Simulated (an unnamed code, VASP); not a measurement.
# SnS2 in two plane-wave programs, part 2 of 2

Wanted: the spread between two codes on one cell, functional and k mesh. The cell is taken from a series of runs on this material, whose earlier steps may have relaxed, scaled, displaced or heated it; both programs get it as it stands.

VASP 6.6.1 and the unnamed code.

So far: The starting structure; the unnamed code: zone-centre phonons, PBE; VASP: zone-centre phonons, PBE.

## Step 3: VASP: zone-centre phonons, PBE (continued)

Level of this step: PBE; plane waves and PAW (Sn_d, S) (VASP).

Numbers of over 12 decimals in the logs are rounded to 6 here.

OUTCAR, selected parts (step 3):

```text
ion  position               nearest neighbor table
   1  0.000  0.000  0.339-   3 2.65   2 2.65   3 2.65   2 2.65   3 2.65   2 2.65
   2  0.333  0.667  0.387-   1 2.65   1 2.65   1 2.65
   3  0.667  0.333  0.291-   1 2.65   1 2.65   1 2.65

  LATTYP: Found a hexagonal cell.
 ALAT       =     3.8865495145
 C/A-ratio  =     7.5913094353

 Subroutine GETGRP returns: Found 12 space group operations
 (whereof  6 operations were pure point group operations)

The static configuration has the point symmetry C_3v.
 The point group associated with its full space group is D_3d.

 Found     12 irreducible k-points:

   k-points           NKPTS =     12   k-points in BZ     NKDIM =     12   number of bands    NBANDS=     19

   dimension x,y,z NGX =    28 NGY =   28 NGZ =  216
   dimension x,y,z NGXF=    56 NGYF=   56 NGZF=  432

   ENCUT  =  500.0 eV  36.75 Ry    6.06 a.u.   7.09  7.09 53.79*2*pi/ulx,y,z

   NELECT =      26.0000    total number of electrons

 k-points in reciprocal lattice and weights: Automatic mesh
   0.00000000  0.00000000  0.00000000       0.012
   0.11111111 -0.00000000  0.00000000       0.074
   0.22222222 -0.00000000  0.00000000       0.074
   0.33333333  0.00000000  0.00000000       0.074
   0.44444444 -0.00000000  0.00000000       0.074
   0.11111111  0.11111111  0.00000000       0.074
   0.22222222  0.11111111  0.00000000       0.148
   0.33333333  0.11111111  0.00000000       0.148
   0.44444444  0.11111111  0.00000000       0.074
   0.22222222  0.22222222  0.00000000       0.074
   0.33333333  0.22222222  0.00000000       0.148
   0.33333333  0.33333333  0.00000000       0.025

 dipolmoment           0.000000      0.000000      0.000000 electrons x Angstroem

 average (electrostatic) potential at core
       1-111.2867       2 -95.0848       3 -95.0848

  Total       -2.8033582     -2.8033582     -0.0285506     -0.0000000      0.0000000      0.0000000
  in kB      -11.6372197    -11.6372197     -0.1185186     -0.0000000      0.0000000      0.0000000
  external PRESSURE =      -7.7976527 kB  Pullay stress =       0.0000000 kB

  energy-cutoff  :      500.00
  volume of cell :      385.96
      direct lattice vectors                 reciprocal lattice vectors
     3.886549514  0.000000000  0.000000000     0.257297635  0.148550859  0.000000000
    -1.943274757  3.365850613  0.000000000     0.000000000  0.297101718  0.000000000
     0.000000000  0.000000000 29.504000000     0.000000000  0.000000000  0.033893709

 POSITION                                       TOTAL-FORCE (eV/Angst)
 -----------------------------------------------------------------------------------
      0.00000      0.00000     10.00000         0.000000     -0.000000      0.000000
     -0.00000      2.24390     11.41253        -0.000000     -0.000000     -0.001520
      1.94327      1.12195      8.58747        -0.000000      0.000000      0.001520
 -----------------------------------------------------------------------------------
    total drift:                               -0.000000     -0.000000      0.000095

 Eigenvectors and eigenvalues of the dynamical matrix
 ----------------------------------------------------

   1 f  =    9.795121 THz    61.544559 2PiTHz  326.730059 cm-1    40.509346 meV
             X         Y         Z           dx          dy          dz
      0.000000  0.000000 10.000000    -0.000000   -0.000000   -0.452399
     -0.000000  2.243900 11.412532    -0.000000   -0.000000    0.630609
      1.943275  1.121950  8.587468     0.000000    0.000000    0.630609

   2 f  =    7.886194 THz    49.550416 2PiTHz  263.055102 cm-1    32.614661 meV
             X         Y         Z           dx          dy          dz
      0.000000  0.000000 10.000000    -0.000000   -0.000000    0.000000
     -0.000000  2.243900 11.412532    -0.000000   -0.000000    0.707107
      1.943275  1.121950  8.587468     0.000000    0.000000   -0.707107

   3 f  =    5.513988 THz    34.645407 2PiTHz  183.926833 cm-1    22.804011 meV
             X         Y         Z           dx          dy          dz
      0.000000  0.000000 10.000000     0.000000    0.000000    0.000000
     -0.000000  2.243900 11.412532    -0.595619   -0.381101   -0.000000
      1.943275  1.121950  8.587468     0.595619    0.381101    0.000000

   4 f  =    5.513988 THz    34.645407 2PiTHz  183.926833 cm-1    22.804011 meV
             X         Y         Z           dx          dy          dz
      0.000000  0.000000 10.000000     0.000000   -0.000000    0.000000
     -0.000000  2.243900 11.412532    -0.381101    0.595619    0.000000
      1.943275  1.121950  8.587468     0.381101   -0.595619   -0.000000

   5 f  =    5.050871 THz    31.735559 2PiTHz  168.478923 cm-1    20.888715 meV
             X         Y         Z           dx          dy          dz
      0.000000  0.000000 10.000000    -0.499456   -0.319573    0.000000
     -0.000000  2.243900 11.412532     0.479618    0.306879   -0.000000
      1.943275  1.121950  8.587468     0.479618    0.306879    0.000000

   6 f  =    5.050871 THz    31.735559 2PiTHz  168.478923 cm-1    20.888715 meV
             X         Y         Z           dx          dy          dz
      0.000000  0.000000 10.000000     0.319573   -0.499456   -0.000000
     -0.000000  2.243900 11.412532    -0.306879    0.479618   -0.000000
      1.943275  1.121950  8.587468    -0.306879    0.479618    0.000000

   7 f/i=    0.004405 THz     0.027675 2PiTHz    0.146923 cm-1     0.018216 meV
             X         Y         Z           dx          dy          dz
      0.000000  0.000000 10.000000    -0.782057    0.191841   -0.000000
     -0.000000  2.243900 11.412532    -0.407203    0.099888   -0.000000
      1.943275  1.121950  8.587468    -0.407203    0.099888   -0.000000

   8 f/i=    0.004405 THz     0.027675 2PiTHz    0.146923 cm-1     0.018216 meV
             X         Y         Z           dx          dy          dz
      0.000000  0.000000 10.000000     0.191841    0.782057   -0.000000
     -0.000000  2.243900 11.412532     0.099888    0.407203   -0.000000
      1.943275  1.121950  8.587468     0.099888    0.407203   -0.000000

   9 f/i=    1.624841 THz    10.209178 2PiTHz   54.198864 cm-1     6.719800 meV
             X         Y         Z           dx          dy          dz
      0.000000  0.000000 10.000000    -0.000000    0.000000    0.891816
     -0.000000  2.243900 11.412532    -0.000000    0.000000    0.319894
      1.943275  1.121950  8.587468    -0.000000    0.000000    0.319894

 ELASTIC MODULI CONTR FROM IONIC RELAXATION (kBar)
 Direction    XX          YY          ZZ          XY          YZ          ZX
 --------------------------------------------------------------------------------
 XX         -59.8505    -52.1828    -98.3703     -0.0000    -13.9621     -0.0000
 YY         -52.1828    -59.8505    -98.3703     -0.0000     13.9621      0.0000
 ZZ         -98.3703    -98.3703   -172.7472     -0.0000      0.0000      0.0000
 XY          -0.0000     -0.0000     -0.0000     -3.8339      0.0000    -17.1736
 YZ         -13.9621     13.9621      0.0000      0.0000    -50.8469     -0.0000
 ZX          -0.0000      0.0000      0.0000    -17.1736     -0.0000    -76.9275
 --------------------------------------------------------------------------------

 vacuum level on the upper side and lower side of the slab         2.018         2.018
```

The gap is read on the k-mesh alone, so it is an upper bound where the band edges lie off the mesh. Energies printed during the response cycles are not total energies of the cell.

## Step 4: Comparison

Known differences besides the potentials themselves: fixed occupations in the unnamed code, narrow Gaussian smearing in VASP; the unnamed code cuts the interaction across the vacuum, VASP repeats the sheet with a dipole correction (LDIPOL); the cutoff is 420 eV in the unnamed code and 500 eV in VASP. Total energies have different zeros and are not compared.

The two programs side by side:

```
                              quantity  unnamed  VASP  difference
frequency 1 of the sorted lists (cm⁻¹)     0.0  -54.2       +54.2
```

That frequency is where the two lists differ most. Here are all the zone-centre modes by rising frequency (cm⁻¹; imaginary ones negative). Three are rigid translations and should lie at zero:

```
program                                                        modes
 unnamed     0.0, 0.0, 0.0, 169.6, 169.6, 184.8, 184.8, 262.9, 308.2
   VASP  -54.2, -0.1, -0.1, 168.5, 168.5, 183.9, 183.9, 263.1, 326.7
```

Not compared: the zone-centre modes one by one (VASP has an acoustic mode far from zero). Where the cell holds vacuum, a pressure given here is an average over it and none of the material.

## Step 5: What came out

| Item | Value |
| --- | --- |
| difference in frequency 1 of the sorted lists (zone-centre phonons, PBE) | 54 cm⁻¹ |

**Reading.** The difference in frequency 1 of the sorted lists is 54 cm⁻¹ (zone-centre phonons, PBE). What causes the difference of the zone-centre phonons, PBE pair stays open here. How closely two codes agree says nothing of how well the functional describes the real material.

## Correction: the dipole correction in a response run

The input of VASP's phonon run of SnS2 at PBE combines linear response (IBRION = 8) with the dipole correction (LDIPOL). VASP doesn't warn of that, but in this version the combination can spoil the modes that move atoms along the normal. The modes show it: a free slab can be moved in any direction at no cost, so three of them must be zero, yet only two lie within 10 cm⁻¹ of zero.

The rerun leaves the dipole correction out. Changes to INCAR:

```diff
-LDIPOL = .TRUE.
-IDIPOL = 3
-DIPOL = 0.5 0.5 0.339
-LVHAR = .TRUE.
-KPAR = 2
+KPAR = 4
```

KPAR shares the k points among the ranks. Before and after:

| run | LDIPOL |
| --- | --- |
| first run | on |
| rerun | off |
| finite displacements | on |

The modes in cm⁻¹, with imaginary ones negative and each column sorted, so that a row need not be the same vibration throughout:

| no. | first run | rerun | finite displacements | unnamed code, unchanged |
| --- | --- | --- | --- | --- |
| 1 | -54.2 | -0.2 | -0.1 | 0.0 |
| 2 | -0.1 | -0.2 | -0.1 | 0.0 |
| 3 | -0.1 | -0.1 | 0.0 | 0.0 |
| 4 | 168.5 | 168.5 | 168.3 | 169.6 |
| 5 | 168.5 | 168.5 | 168.3 | 169.6 |
| 6 | 183.9 | 183.9 | 183.8 | 184.8 |
| 7 | 183.9 | 183.9 | 183.8 | 184.8 |
| 8 | 263.1 | 262.8 | 263.0 | 262.9 |
| 9 | 326.7 | 308.5 | 309.3 | 308.2 |

Finite displacements (IBRION = 6) are an independent check, and do work with the dipole correction. Row by row, the rerun and that check differ by at most 0.8 cm⁻¹. The first run was on 2 MPI ranks of AMD EPYC 7B13 (Zen 3), shared host. The new runs used another build of VASP 6.6.1, on 4 MPI ranks of AMD EPYC (Zen 3) in a virtual machine, shared host.

Row by row, the first run and the rerun differ most at no. 1 (-54.2 against -0.2 cm⁻¹) and no. 9 (326.7 against 308.5 cm⁻¹). Row by row, the rerun and the unnamed code differ by at most 1.2 cm⁻¹. These values supersede the first ones. Other numbers and conclusions above still rest on the first settings, and may be off too.

[Lines on the potential files, build, host, timing and source positions are cut from VASP's logs without a mark.]

[Logs are printed without paths, hosts, clocks, repeated set-up lines and the standing remarks that a program may print on its own settings, such as how far it seeks lower states.]

[Hosts, paths, dates, database ids (printed as entryN), source tags and the programs' standing remarks are cut or masked in the printed files.]

[VASP runs that did not converge can be left out without a line of their own.]
